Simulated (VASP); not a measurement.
# SiC (Imm2) in VASP: notebook, part 2 of 2

VASP 6.6.1. The steps go on from the part before.

## Step 4: Band structure, PBE, non-collinear spin, zero start, spin-orbit coupling

This run uses another cell than the first one, of 10.51 Å³/atom, 0.872 times its volume.

Input file INCAR:

```
PREC     = Accurate       # precision mode
ENCUT    = 520            # plane-wave cutoff, eV
EDIFF    = 1E-6           # SCF threshold, eV
ISMEAR   = 0              # smearing method
SIGMA    = 0.02           # smearing width, eV
LREAL    = F              # projectors in reciprocal space
LASPH    = T              # aspherical terms in the spheres
NELM     = 100            # most SCF steps
ALGO     = Normal         # electronic algorithm
ISIF     = 2              # what is computed and relaxed
LWAVE    = F              # write WAVECAR
LCHARG   = F              # write CHGCAR
LNONCOLLINEAR= T              # non-collinear magnetism
MAGMOM   = 0 0 0 0 0 0 0 0 0 0 0 0 # initial moments
LORBIT   = 11             # projections on sites
LSORBIT  = T              # spin-orbit coupling
GGA_COMPAT= F            
GGA      = PE             # functional
KPAR     = 4
```

Input file KPOINTS:

```
Automatic mesh
0
Gamma
  8 6 8
```

Input file POSCAR:

```
SiC                                     
1.0
    3.0787381452      0.0000000000      0.0000000000
    0.0000000000      4.3539932400      0.0000000000
    0.0000000000      0.0000000000      3.1361165087
  Si              C             
     2     2
Direct
     0.0000000000000000    0.0000000000000000    0.0000000000000000
     0.5000000000000000    0.5000000000000000    0.5000000000000000
     0.0000000000000000    0.2500000000000000    0.5000000000000000
     0.5000000000000000    0.7500000000000000    1.0000000000000000
```

Input file KPOINTS_OPT:

```
path GXMGZRAZ,XR,MA
10
line-mode
reciprocal
 0.0000000000  0.0000000000  0.0000000000  G
 0.0000000000  0.0000000000 -0.5000000000  X

 0.0000000000  0.0000000000 -0.5000000000  X
-0.5000000000  0.0000000000 -0.5000000000  M

-0.5000000000  0.0000000000 -0.5000000000  M
 0.0000000000  0.0000000000  0.0000000000  G

 0.0000000000  0.0000000000  0.0000000000  G
 0.0000000000 -0.5000000000  0.0000000000  Z

 0.0000000000 -0.5000000000  0.0000000000  Z
 0.0000000000 -0.5000000000 -0.5000000000  R

 0.0000000000 -0.5000000000 -0.5000000000  R
-0.5000000000 -0.5000000000 -0.5000000000  A

-0.5000000000 -0.5000000000 -0.5000000000  A
 0.0000000000 -0.5000000000  0.0000000000  Z

 0.0000000000  0.0000000000 -0.5000000000  X
 0.0000000000 -0.5000000000 -0.5000000000  R

-0.5000000000  0.0000000000 -0.5000000000  M
-0.5000000000 -0.5000000000 -0.5000000000  A
```

The run is started by

```sh
cat potpaw_PBE.64/Si/POTCAR potpaw_PBE.64/C/POTCAR > POTCAR
mpirun -np 4 vasp_ncl > vasp.out
```

Run time: 34 s. Hardware: 4 MPI ranks of Intel Xeon 6975P-C (Granite Rapids), shared host; peak memory 0.48 GiB.

It converged, with:

| Item | Value |
| --- | --- |
| Free energy | -30.1079 eV |
| Pressure | -0.1 GPa |
| Largest force | 0.139 eV/Å |
| Net moment | 0.00 μB per cell |
| Valence electrons inside the program's atomic spheres | Si 1.67; C 2.53 |

Forces on the atoms (eV/Å):
```
Si   0.000  0.139  0.000
Si   0.000  0.139  0.000
C    0.000 -0.139  0.000
C    0.000 -0.139  0.000
```

Stress tensor (GPa, compression positive):
```
 3.93  0.00  0.00
 0.00  1.35  0.00
 0.00  0.00 -5.71
```

Moments on the atoms (μB; x, y, z):
```
Si  0.00 0.00 0.00
Si  0.00 0.00 0.00
C   0.00 0.00 0.00
C   0.00 0.00 0.00
```

## Step 5: Band structure, HSE06

This run uses another cell than the first one, of 10.51 Å³/atom, 0.872 times its volume.

POSCAR is that of step 4.

Input file INCAR.step1:

```
PREC     = Accurate       # precision mode
ENCUT    = 520            # plane-wave cutoff, eV
EDIFF    = 1E-5           # SCF threshold, eV
ISMEAR   = 0              # smearing method
SIGMA    = 0.02           # smearing width, eV
LREAL    = F              # projectors in reciprocal space
LASPH    = T              # aspherical terms in the spheres
NELM     = 100            # most SCF steps
ALGO     = Normal         # electronic algorithm
ISIF     = 2              # what is computed and relaxed
LWAVE    = T              # write WAVECAR
LCHARG   = F              # write CHGCAR
GGA      = PE             # functional
KPAR     = 4
```

Input file INCAR.step2:

```
PREC     = Accurate       # precision mode
ENCUT    = 520            # plane-wave cutoff, eV
EDIFF    = 1E-6           # SCF threshold, eV
ISMEAR   = 0              # smearing method
SIGMA    = 0.02           # smearing width, eV
LREAL    = F              # projectors in reciprocal space
LASPH    = T              # aspherical terms in the spheres
NELM     = 100            # most SCF steps
ALGO     = Normal         # electronic algorithm
ISIF     = 2              # what is computed and relaxed
LWAVE    = F              # write WAVECAR
LCHARG   = F              # write CHGCAR
GGA      = PE             # functional
LHFCALC  = T              # exact exchange
HFSCREEN = 0.2            # screening, 1/A
PRECFOCK = Fast         
ISTART   = 1            
KPAR     = 4
```

Input file KPOINTS:

```
Automatic mesh
0
Gamma
  7 5 7
```

KPOINTS_OPT: that of step 4 with these lines changed.

```diff
@@ -1,3 +1,3 @@
 path GXMGZRAZ,XR,MA
-10
+8
 line-mode
```

The run is started by

```sh
cat potpaw_PBE.64/Si/POTCAR potpaw_PBE.64/C/POTCAR > POTCAR
cp INCAR.step1 INCAR
mpirun -np 4 vasp_std > vasp.out
cp INCAR.step2 INCAR
mpirun -np 4 vasp_std > vasp.out
```

Wall time 9.3 min (4 MPI ranks of Intel Xeon 6975P-C (Granite Rapids), shared host); peak memory 0.33 GiB.

Results (log left out):

- Free energy: -34.8934 eV
- Pressure: -5.2 GPa
- Largest force: 0.132 eV/Å
- Band gap on the k mesh: 2.15 eV
- Band gap along the path: 2.15 eV

Forces on the atoms (eV/Å):
```
Si   0.000  0.132  0.000
Si   0.000  0.132  0.000
C    0.000 -0.132  0.000
C    0.000 -0.132  0.000
```

Stress tensor (GPa, compression positive):
```
 -1.01   0.00   0.00
  0.00  -3.61   0.00
  0.00   0.00 -10.98
```

Levels at the corners of the path, in eV from the valence-band top:
| point | band 5 | band 6 | band 7 | band 8 | band 9 | band 10 | band 11 | band 12 |
| --- | --- | --- | --- | --- | --- | --- | --- | --- |
| Γ | -3.43 | -0.10 | -0.02 | 0.00 | 2.15 | 5.20 | 7.24 | 8.27 |
| X | -4.70 | -4.70 | -1.33 | -1.33 | 6.64 | 6.64 | 10.23 | 10.29 |
| X | -4.70 | -4.70 | -1.33 | -1.33 | 6.64 | 6.64 | 10.23 | 10.28 |
| M | -3.48 | -3.48 | -3.46 | -3.46 | 2.25 | 2.25 | 5.34 | 5.34 |
| M | -3.48 | -3.48 | -3.46 | -3.46 | 2.25 | 2.25 | 5.34 | 5.34 |
| Γ | -3.43 | -0.10 | -0.02 | 0.00 | 2.15 | 5.20 | 7.24 | 8.25 |
| Γ | -3.43 | -0.10 | -0.02 | 0.00 | 2.15 | 5.20 | 7.24 | 8.26 |
| Z | -2.30 | -2.30 | -2.07 | -2.07 | 5.02 | 5.02 | 7.41 | 7.41 |
| Z | -2.30 | -2.30 | -2.07 | -2.07 | 5.02 | 5.02 | 7.41 | 7.41 |
| R | -1.20 | -1.20 | -1.08 | -1.08 | 6.60 | 6.60 | 8.43 | 8.49 |
| R | -1.20 | -1.20 | -1.08 | -1.08 | 6.60 | 6.60 | 8.44 | 8.48 |
| A | -5.42 | -5.42 | -5.04 | -5.04 | 6.38 | 6.38 | 10.91 | 10.95 |
| A | -5.42 | -5.42 | -5.04 | -5.04 | 6.38 | 6.38 | 10.92 | 10.97 |
| Z | -2.30 | -2.30 | -2.07 | -2.07 | 5.02 | 5.02 | 7.41 | 7.41 |
| X | -4.70 | -4.70 | -1.33 | -1.33 | 6.64 | 6.64 | 10.23 | 10.28 |
| R | -1.20 | -1.20 | -1.08 | -1.08 | 6.60 | 6.60 | 8.43 | 8.49 |
| M | -3.48 | -3.48 | -3.46 | -3.46 | 2.25 | 2.25 | 5.34 | 5.34 |
| A | -5.42 | -5.42 | -5.04 | -5.04 | 6.38 | 6.38 | 10.92 | 10.97 |

Caveat: the PAW data sets were made with another functional, which shifts forces and pressure a little.

## Step 6: Band structure, PBE0

This run uses another cell than the first one, of 10.51 Å³/atom, 0.872 times its volume.

POSCAR is that of step 5.

INCAR.step1 is that of step 5.

INCAR.step2: that of step 5 with these lines changed.

```diff
@@ -14,4 +14,5 @@
 LHFCALC  = T              # exact exchange
-HFSCREEN = 0.2            # screening, 1/A
+AEXX     = 0.25           # exact-exchange fraction
 PRECFOCK = Fast         
+HFRCUT   = -1           
 ISTART   = 1
```

Input file KPOINTS:

```
Automatic mesh
0
Gamma
  6 4 6
```

KPOINTS_OPT is that of step 5.

Potentials or basis: VASP PAW PBE potentials, release 64 (Si, C).

The run is started by

```sh
cat potpaw_PBE.64/Si/POTCAR potpaw_PBE.64/C/POTCAR > POTCAR
cp INCAR.step1 INCAR
mpirun -np 4 vasp_std > vasp.out
cp INCAR.step2 INCAR
mpirun -np 4 vasp_std > vasp.out
```

It took 4.9 min on 4 MPI ranks of Intel Xeon 6975P-C (Granite Rapids), shared host; peak memory 0.23 GiB.

The run converged. Its results:

| Property | Result |
| --- | --- |
| Free energy | -36.9104 eV |
| Pressure | -5.3 GPa |
| Largest force | 0.131 eV/Å |
| Band gap on the k mesh | 2.86 eV |
| Band gap along the path | 2.86 eV |

Forces on the atoms (eV/Å):
```
Si   0.000  0.131  0.000
Si   0.000  0.131  0.000
C    0.000 -0.131  0.000
C    0.000 -0.131  0.000
```

Stress tensor (GPa, compression positive):
```
 -1.13   0.00   0.00
  0.00  -3.80   0.00
  0.00   0.00 -11.10
```

Levels at the corners of the path, in eV from the valence-band top:
```csv
point,band 5,band 6,band 7,band 8,band 9,band 10,band 11,band 12
Γ,-3.46,-0.11,-0.03,0.00,2.86,5.92,7.95,8.98
X,-4.74,-4.74,-1.36,-1.36,7.36,7.36,10.97,11.03
X,-4.74,-4.74,-1.36,-1.36,7.36,7.36,10.97,11.02
M,-3.49,-3.49,-3.48,-3.48,2.94,2.94,6.05,6.05
M,-3.49,-3.49,-3.48,-3.48,2.94,2.94,6.05,6.05
Γ,-3.46,-0.11,-0.03,0.00,2.86,5.92,7.95,8.96
Γ,-3.46,-0.11,-0.03,0.00,2.86,5.92,7.95,8.96
Z,-2.33,-2.33,-2.10,-2.10,5.73,5.73,8.13,8.13
Z,-2.33,-2.33,-2.10,-2.10,5.73,5.73,8.13,8.13
R,-1.22,-1.22,-1.09,-1.09,7.31,7.31,9.16,9.21
R,-1.22,-1.22,-1.09,-1.09,7.31,7.31,9.16,9.20
A,-5.47,-5.47,-5.09,-5.09,7.11,7.11,11.65,11.69
A,-5.47,-5.47,-5.09,-5.09,7.11,7.11,11.66,11.71
Z,-2.33,-2.33,-2.10,-2.10,5.73,5.73,8.13,8.13
X,-4.74,-4.74,-1.36,-1.36,7.36,7.36,10.97,11.03
R,-1.22,-1.22,-1.09,-1.09,7.31,7.31,9.16,9.21
M,-3.49,-3.49,-3.48,-3.48,2.94,2.94,6.05,6.05
A,-5.47,-5.47,-5.09,-5.09,7.11,7.11,11.66,11.72
```

Caveat: the PAW data sets were made with another functional, which shifts forces and pressure a little.

## Step 7: Band structure, LDA

This run uses another cell than the first one, of 12.76 Å³/atom, 1.059 times its volume.

Input file INCAR:

```
SYSTEM = SiC
  PREC = Accurate
  ENCUT = 520
  EDIFF = 1E-6
  ISMEAR = 0
  SIGMA = 0.02
  LREAL = .False.
  LASPH = .True.
  NELM = 60
  ALGO = Normal
  ISIF = 2
  LWAVE = .False.
  LCHARG = .False.
  NBANDS = 16
```

Input file KPOINTS:

```
Automatic mesh
0
Gamma
  7 5 9
  0 0 0
```

Input file POSCAR:

```
SiC                                     
1.0
    3.4640085065      0.0000000000      0.0000000000
    0.0000000000      4.8988478100      0.0000000000
    0.0000000000      0.0000000000      3.0083602402
  Si              C             
     2     2
Direct
     0.0000000000000000    0.0013345965227804    0.0000000000000000
     0.5000000000000000    0.5013345965227805    0.5000000000000000
     0.0000000000000000    0.2486654034772196    0.5000000000000000
     0.5000000000000000    0.7486654034772197    0.0000000000000000
```

Input file KPOINTS_OPT:

```
path GXSYGZURTZ,YT,UX,SR
10
line-mode
reciprocal
 0.0000000000  0.0000000000  0.0000000000  G
 0.0000000000  0.0000000000  0.5000000000  X

 0.0000000000  0.0000000000  0.5000000000  X
 0.5000000000  0.0000000000  0.5000000000  S

 0.5000000000  0.0000000000  0.5000000000  S
 0.5000000000  0.0000000000  0.0000000000  Y

 0.5000000000  0.0000000000  0.0000000000  Y
 0.0000000000  0.0000000000  0.0000000000  G

 0.0000000000  0.0000000000  0.0000000000  G
 0.0000000000  0.5000000000  0.0000000000  Z

 0.0000000000  0.5000000000  0.0000000000  Z
 0.0000000000  0.5000000000  0.5000000000  U

 0.0000000000  0.5000000000  0.5000000000  U
 0.5000000000  0.5000000000  0.5000000000  R

 0.5000000000  0.5000000000  0.5000000000  R
 0.5000000000  0.5000000000  0.0000000000  T

 0.5000000000  0.5000000000  0.0000000000  T
 0.0000000000  0.5000000000  0.0000000000  Z

 0.5000000000  0.0000000000  0.0000000000  Y
 0.5000000000  0.5000000000  0.0000000000  T

 0.0000000000  0.5000000000  0.5000000000  U
 0.0000000000  0.0000000000  0.5000000000  X

 0.5000000000  0.0000000000  0.5000000000  S
 0.5000000000  0.5000000000  0.5000000000  R
```

Potentials or basis: VASP PAW LDA potentials, release 64 (Si, C).

The run is started by

```sh
cat potpaw_LDA.64/Si/POTCAR potpaw_LDA.64/C/POTCAR > POTCAR
mpirun -np 1 vasp_std > vasp.out
```

It took 49 s on 1 thread of Intel Xeon Platinum 8488C (Sapphire Rapids), shared host; peak memory 0.18 GiB.

The run converged. Its results:

| Item | Value |
| --- | --- |
| Free energy | -31.3381 eV |
| Pressure | -29.9 GPa |
| Band gap on the k mesh | 0.78 eV |
| Band gap along the path | 0.77 eV |

Stress tensor (GPa, compression positive):
```
-45.71   0.00   0.00
  0.00 -43.89   0.00
  0.00   0.00   0.00
```

Levels at the corners of the path, in eV from the valence-band top:
```
point  band 4  band 5  band 6  band 7  band 8  band 9  band 10  band 11  band 12  band 13
    Γ   -3.75   -1.92   -1.00   -0.66    0.00    0.78     2.21     3.97     4.49     6.73
    X   -6.41   -4.43   -4.43   -1.48   -1.48    3.91     3.91     5.25     5.25     6.37
    X   -6.41   -4.43   -4.43   -1.48   -1.48    3.91     3.91     5.25     5.25     6.37
    S   -7.48   -3.51   -3.51   -3.37   -3.37    0.77     0.77     2.63     2.63     9.89
    S   -7.48   -3.51   -3.51   -3.37   -3.37    0.77     0.77     2.63     2.63     9.89
    Y   -6.13   -4.84   -4.84   -0.75   -0.75    5.53     5.53     6.33     6.33     7.56
    Y   -6.13   -4.84   -4.84   -0.75   -0.75    5.53     5.53     6.33     6.33     7.56
    Γ   -3.75   -1.92   -1.00   -0.66    0.00    0.78     2.21     3.97     4.49     6.73
    Γ   -3.75   -1.92   -1.00   -0.66    0.00    0.78     2.21     3.97     4.49     6.73
    Z   -4.48   -2.62   -2.62   -1.11   -1.11    2.58     2.58     5.62     5.62     7.54
    Z   -4.48   -2.62   -2.62   -1.11   -1.11    2.58     2.58     5.62     5.62     7.54
    U   -7.99   -2.20   -2.20   -1.38   -1.38    2.30     2.30     5.14     5.14     5.56
    U   -7.99   -2.20   -2.20   -1.38   -1.38    2.30     2.30     5.14     5.14     5.56
    R   -7.11   -4.49   -4.49   -4.42   -4.42    3.81     3.81     5.93     5.93     6.18
    R   -7.11   -4.49   -4.49   -4.42   -4.42    3.81     3.81     5.93     5.93     6.18
    T   -8.05   -1.66   -1.66   -0.70   -0.70    2.78     2.78     6.26     6.26     7.49
    T   -8.05   -1.66   -1.66   -0.70   -0.70    2.78     2.78     6.26     6.26     7.49
    Z   -4.48   -2.62   -2.62   -1.11   -1.11    2.58     2.58     5.62     5.62     7.54
    Y   -6.13   -4.84   -4.84   -0.75   -0.75    5.53     5.53     6.33     6.33     7.56
    T   -8.05   -1.66   -1.66   -0.70   -0.70    2.78     2.78     6.26     6.26     7.49
    U   -7.99   -2.20   -2.20   -1.38   -1.38    2.30     2.30     5.14     5.14     5.56
    X   -6.41   -4.43   -4.43   -1.48   -1.48    3.91     3.91     5.25     5.25     6.37
    S   -7.48   -3.51   -3.51   -3.37   -3.37    0.77     0.77     2.63     2.63     9.89
    R   -7.11   -4.49   -4.49   -4.42   -4.42    3.81     3.81     5.93     5.93     6.18
```

Caveat: a pressure of tens of GPa on the cell as given is suspect, and the run, the potentials or the cell itself is likely at fault.

## Step 8: The runs side by side

| level | potentials or basis | spin | cell | k mesh | grid for exact exchange (PRECFOCK) | screening parameter | exchange at q = 0 | gap on the mesh (eV) | pressure (GPa) | largest force (eV/Å) |
| --- | --- | --- | --- | --- | --- | --- | --- | --- | --- | --- |
| PBE | VASP PAW PBE potentials, release 64 (Si, C) | off | Imm2, 10.51 Å³/atom | 8 × 6 × 8 | - | - | - | 1.27 | -0.1 | 0.14 |
| PBE | VASP PAW PBE potentials, release 64 (Si, C) | non-collinear, zero start, SOC | Imm2, 10.51 Å³/atom | 8 × 6 × 8 | - | - | - | - | -0.1 | 0.14 |
| HSE06 | VASP PAW PBE potentials, release 64 (Si, C) | off | Imm2, 10.51 Å³/atom | 7 × 5 × 7 | Fast | 0.2 1/A | - | 2.15 | -5.2 | 0.13 |
| PBE0 | VASP PAW PBE potentials, release 64 (Si, C) | off | Imm2, 10.51 Å³/atom | 6 × 4 × 6 | Fast | - | truncated | 2.86 | -5.3 | 0.13 |
| LDA | VASP PAW LDA potentials, release 64 (Si, C) | off | Imm2, 12.76 Å³/atom | 7 × 5 × 9 | - | - | - | 0.78 | -29.9 | - |

Alike in all rows: task band structure; cutoff (eV) 520; smearing gaussian 0.02 eV.

Caveats: the PAW data sets were made with another functional, which shifts forces and pressure a little (some runs); a pressure of tens of GPa on the cell as given is suspect, and the run, the potentials or the cell itself is likely at fault (some runs).

Absolute energies hang on the potentials; compare differences alone.
